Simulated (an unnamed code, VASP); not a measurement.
# Rh (S3(111) boundary in fcc Rh) in two plane-wave programs, part 2 of 2

Aim: how closely do two programs agree when they are given the same cell, functional and k mesh? The structure shown is the end of the VASP relaxation below. Valence electrons are named where the data sets of a main pair hold unlike numbers.

VASP 6.6.1 and the unnamed code.

So far: The structure; VASP: relaxation, LDA.

In doubt: too few empty bands were carried, so the values of those runs are not to be relied on.

## 3. The unnamed code: single point, LDA

Level of this step: the unnamed code beside VASP: Kohn-Sham DFT, plane waves, LDA (unnamed code).

The unnamed code runs on its default PAW (the set named soft_2) files.

The same cell, functional (in two slightly different forms), mesh and smearing now go to the unnamed code, which takes its cutoff from its data sets.

Input file input.yaml:

```yaml
crystal:
  lattice:
    - [2.6891978, 0.0, 0.0]
    - [-1.3445989, 2.32891361, 0.0]
    - [0.0, 0.0, 28.56576647]
  atoms:
    - { symbol: Rh, position: [0.0, 0.0, 0.17503469] }
    - { symbol: Rh, position: [0.33333333, 0.66666667, 0.25190015] }
    - { symbol: Rh, position: [0.66666667, 0.33333333, 0.32570543] }
    - { symbol: Rh, position: [0.0, 0.0, 0.40108269] }
    - { symbol: Rh, position: [0.66666667, 0.33333333, 0.47613864] }
    - { symbol: Rh, position: [0.33333333, 0.66666667, 0.55093824] }
    - { symbol: Rh, position: [0.0, 0.0, 0.62640625] }
    - { symbol: Rh, position: [0.66666667, 0.33333333, 0.70099234] }
    - { symbol: Rh, position: [0.33333333, 0.66666667, 0.77460908] }
hamiltonian:
  xc: lda
  pseudopotentials: { kind: paw }
kpoints:
  mp_grid: { grid: [10, 10, 1] }
scf:
  occupations: { method: fermi_dirac, width: 0.1 }
  n_extra_bands: 6
output:
  forces: true
  eigenvalues: true
```

Launch:

```console
$ dft run input.yaml --threads 4 --pin off --max-ram 9216MiB --backend cpu --events-out ev --progress --plain --runs-dir out
```

Numbers of over 12 decimals in the logs are rounded to 6 here.

Log:

```text
scf.n_extra_bands = 6 over 77 filled bands (N_el = 153.0): the run solves 83 bands
Engine: dft, aarch64-unknown-linux-gnu
Pseudopotentials: kind: paw
Pseudopotential: Rh, paw, valence charge 17, recommended cutoff 420 eV (normal), Rh.paw
Functional definition: SPW92
  exchange = slater_x
  correlation = pw_c
Crystal: 9 atoms, lattice volume = 178.905 Å³
Basis set: ecut = 420 eV, 3545 PW (Γ)
Bands: 83, of which v1, the nominal top of the filled ones, is band 77 counted from 1 (76 counted from 0)
Symmetry: 6 space group operations
Space group: P3m1 (ITA 156), of the structure as read, at distance tolerance 5.6e-5 Å
k-points: 14 of 100 (time reversal used)
Non-local potential: Rh, projectors of the file, l = 0: 3, l = 1: 2, l = 2: 2, l = 3: 1
PAW form: soft (Blöchl's): semilocal exchange-correlation on the pseudo side does not see the compensation charge
PAW frozen core: Rh, regenerated for the run's functional, and the local potential with it (the file was generated under x = pbe(κ = 0.804, μ = 0.219515), c = pbe(β = 0.066725))
PAW one-centre angular grid: Rh, 590 points (default); XC on 64 Gauss nodes
Initial density: superposition of atomic densities (neutral atoms: chi_scale 0, normalization atom), corrected by the library's trained network
Initial wavefunctions: pseudopotential atomic-orbital guess
Functional: x = slater, c = lda
SCF iter   1: F=—  HF=-56505.889082 eV  |F-HF|=—  |Δ(HF+E_count)|=         —  Δρ=1.18e-2  dr2=6.72e-1  ethr=1.77e-3  ⟨swp⟩=7.5  Hψ=5257  notcnv=0
preconditioner: auto → LDOS  [metal: Δε(μ)=0.059 eV  Ē_g=3.992 eV  σ=0.100 eV  W_gap=0.15  n_scr=24 (ndim 8)  ℏωp=25.0 eV  f_vac=0.294  D(μ)=11.66/eV (n_scr^D=144)  β→1.0]
SCF iter   2: F=—  HF=-56505.889577 eV  |F-HF|=—  |Δ(HF+E_count)|=   4.95e-4  Δρ=1.02e-2  dr2=1.74e-1  ethr=4.39e-4  ⟨swp⟩=2.0  Hψ=2042  notcnv=0
SCF iter   3: F=—  HF=-56505.845154 eV  |F-HF|=—  |Δ(HF+E_count)|=   4.44e-2  Δρ=1.39e-3  dr2=5.96e-3  ethr=1.14e-4  ⟨swp⟩=3.0  Hψ=2627  notcnv=0
SCF iter   4: F=—  HF=-56505.845245 eV  |F-HF|=—  |Δ(HF+E_count)|=   9.03e-5  Δρ=4.20e-4  dr2=1.55e-3  ethr=3.90e-6  ⟨swp⟩=2.1  Hψ=2180  notcnv=0
SCF iter   5: F=—  HF=-56505.845160 eV  |F-HF|=—  |Δ(HF+E_count)|=   8.51e-5  Δρ=2.43e-4  dr2=1.49e-4  ethr=1.01e-6  ⟨swp⟩=2.1  Hψ=1638  notcnv=0
SCF iter   6: F=—  HF=-56505.845163 eV  |F-HF|=—  |Δ(HF+E_count)|=   3.70e-6  Δρ=6.98e-5  dr2=3.38e-5  ethr=9.77e-8  ⟨swp⟩=2.9  Hψ=2067  notcnv=0
SCF iter   7: F=—  HF=-56505.845148 eV  |F-HF|=—  |Δ(HF+E_count)|=   1.56e-5  Δρ=2.06e-5  dr2=4.16e-6  ethr=2.21e-8  ⟨swp⟩=2.1  Hψ=1772  notcnv=0
SCF iter   8: F=—  HF=-56505.845148 eV  |F-HF|=—  |Δ(HF+E_count)|=   1.39e-7  Δρ=9.85e-6  dr2=4.47e-7  ethr=2.72e-9  ⟨swp⟩=2.1  Hψ=1693  notcnv=0
SCF iter   9: F=-56505.845148 eV  HF=-56505.845148 eV  |F-HF|=6.63e-8  |Δ(HF+E_count)|=   7.68e-8  Δρ=3.28e-6  dr2=7.81e-8  ethr=6.54e-11  ⟨swp⟩=5.6  Hψ=4636  notcnv=0
WARN: the bands leave out some 1.231e-1 electrons a cell, over the threshold 1e-3 (by scf.eigensolver.empty_state_threshold): the first level above them, at 13.6622 eV, would hold 7.188e-1 of 2 at k-index 1, k = (0.0000, 0.1000, 0.0000) — raise scf.n_extra_bands (try 92 bands in all)
SCF 1 converged in 9 iterations: F = -56505.845148 eV  dr2 = 7.81e-8
  greatest PAW one-centre occupation: 1.000 electrons in one spin orbital (limit 2), on the Rh atom at site 2 (counted from 0), in its partial waves of l = 0
SCF converged after 9 iterations
Free energy (F): -56505.845148 eV
Harris-Foulkes:  -56505.845148 eV  (|F-HF|=6.63e-8)
Internal energy: -56505.448590 eV  (E = F + TS)
E sigma→0 (E₀):  -56505.646869 eV
Entropy (-TS):   -0.396558 eV (-44.062 meV/atom)
Fermi energy:    13.604375 eV
--- Per-component energies (eV) ---
  E_band       = -2103.551262
  E_kinetic    = 5162.642351
  E_local      = -187402.487462  (includes V_loc(G=0)·N_el)
  E_nonlocal   = 3245.389518
  E_hartree    = 90930.554202
  E_xc         = -1984.708656
  E_vxc        = -2502.349773  (∫ρ·V_xc dr)
  E_paw        = -31175.503261  (= ΣΔE_a)
  E_vpaw       = -2467.827724  (= ΣTr[D̂ρ^β])
  E_aug_tail   = 0.006680  (compensation charges beyond the density's cutoff)
  E_ewald      = 64713.055698
  E_core_change = 5.602340  (= ΣΔE_core)
  E_smearing   = -0.396558  (= −TS)
  E_closure    = -0.000000  (closes the sum)
  Σ components = -56505.845148   (vs F -56505.845148, Δ=0.00e0)
--- Forces (eV/Å), atoms counted from 1 ---
  atom   1  Rh     0.00000000    -0.00000000     0.69335901
  atom   2  Rh    -0.00000000     0.00000000    -0.83534798
  atom   3  Rh     0.00000000     0.00000000    -0.00088880
  atom   4  Rh     0.00000000    -0.00000000     0.02095316
  atom   5  Rh     0.00000000     0.00000000     0.00514978
  atom   6  Rh     0.00000000    -0.00000000     0.00680510
  atom   7  Rh     0.00000000    -0.00000000     0.02421604
  atom   8  Rh     0.00000000     0.00000000     0.05876886
  atom   9  Rh     0.00000000    -0.00000000     0.02701289
  max |Σ_I F_I| component: 2.80e-5 eV/Å
--- Band table (eV; the first three rows and the last of 14) ---
  k-point 0: bands = [... 73 lower, 12.5027, 12.5614, 12.5614, 12.6281, 12.6281, 12.9974, 12.9974, 13.3320, ... 2 higher]
  k-point 1: bands = [... 73 lower, 12.3028, 12.3136, 12.5894, 12.6036, 12.7351, 12.7450, 12.8741, 13.0518, ... 2 higher]
  k-point 2: bands = [... 73 lower, 12.1568, 12.1730, 12.3837, 12.4703, 12.6542, 12.8785, 12.9651, 13.1452, ... 2 higher]
  k-point 13: bands = [... 73 lower, 13.4371, 13.6657, 13.8420, 13.9361, 13.9681, 13.9948, 14.1395, 14.2195, ... 2 higher]
```

Run time: 8.5 s. Hardware: 4 threads of Arm Neoverse V1, shared host; peak memory 0.62 GiB.

In the SCF lines HF is the Harris–Foulkes energy and dr2 the Hartree energy of the density residual, in eV; the loop may stop once dr2 is under the threshold and the program's other checks hold. Hψ counts applications of the Hamiltonian.

## 4. Comparison

Known differences besides the potentials themselves: the two LDA forms differ slightly; the data sets hold 153 valence electrons in the unnamed code (on its default PAW (the set named soft_2) files) and 81 in VASP; the cutoff is 420 eV in the unnamed code and 300 eV in VASP (PREC = Normal, projectors in real space); VASP's log shows a relativistic correction to its local exchange, the unnamed code's none; the unnamed code's log warns that its bands leave out some electrons. Total energies have different zeros and are not compared.

Forces (eV/Å; atoms numbered as in POSCAR):

```csv
atom,"unnamed code x, y, z","VASP x, y, z"
Rh1,"0.000, 0.000, 0.693","0.000, 0.000, 0.723"
Rh2,"0.000, 0.000, -0.835","0.000, 0.000, -0.774"
Rh3,"0.000, 0.000, -0.001","0.000, 0.000, 0.008"
Rh4,"0.000, 0.000, 0.021","0.000, 0.000, 0.018"
Rh5,"0.000, 0.000, 0.005","0.000, 0.000, 0.003"
Rh6,"0.000, 0.000, 0.007","0.000, 0.000, 0.007"
Rh7,"0.000, 0.000, 0.024","0.000, 0.000, -0.014"
Rh8,"0.000, 0.000, 0.059","0.000, 0.000, 0.015"
Rh9,"0.000, 0.000, 0.027","0.000, 0.000, 0.014"
```

The forces differ by 18 meV/Å r.m.s., which is 8.6 % of the r.m.s. force of 0.204 eV/Å (both taken over all components, held atoms included).

## 5. Other set-ups

Further runs change the set-up of one program: the unnamed code's method, potentials or start, or VASP's data sets, cutoff or form of LDA. The table gives that difference for each run.

```csv
run,r.m.s. force difference (meV/Å)
as above,18
cores kept as stored,18
The unnamed code's larger PAW set (cutoff 640 eV),18
norm-conserving potentials (cutoff 1197 eV),21
```

Wall times of the further runs, in the table's order: the unnamed code 10 s, the unnamed code 14 s and the unnamed code 32 s, on 4 threads of Arm Neoverse V1, shared host.

## 6. What came out

```yaml
r_m_s_force_difference_single_point_lda: 8.6 % of the r.m.s. force
```

**Reading.** The r.m.s. force difference is 8.6 % of the r.m.s. force (single point, LDA), beyond the 3 % picked in this series as the mark of a large difference. The data sets hold unlike numbers of valence electrons (153 in the unnamed code and 81 in VASP), so part of the differences may come from the potentials. For single point, LDA, no further run moves any of the tabulated differences by more than a quarter of its size. Such differences can come from data sets, numerical settings and the points named under the comparisons, not from the functional's error against experiment.

[Lines on the potential files, build, host, timing and source positions are cut from VASP's logs without a mark.]

[Logs are printed without paths, hosts, clocks, repeated set-up lines and the standing remarks that a program may print on its own settings, such as how far it seeks lower states.]

[Hosts, paths, dates, database ids (printed as entryN), source tags and the programs' standing remarks are cut or masked in the printed files.]

[VASP runs that did not converge can be left out without a line of their own.]
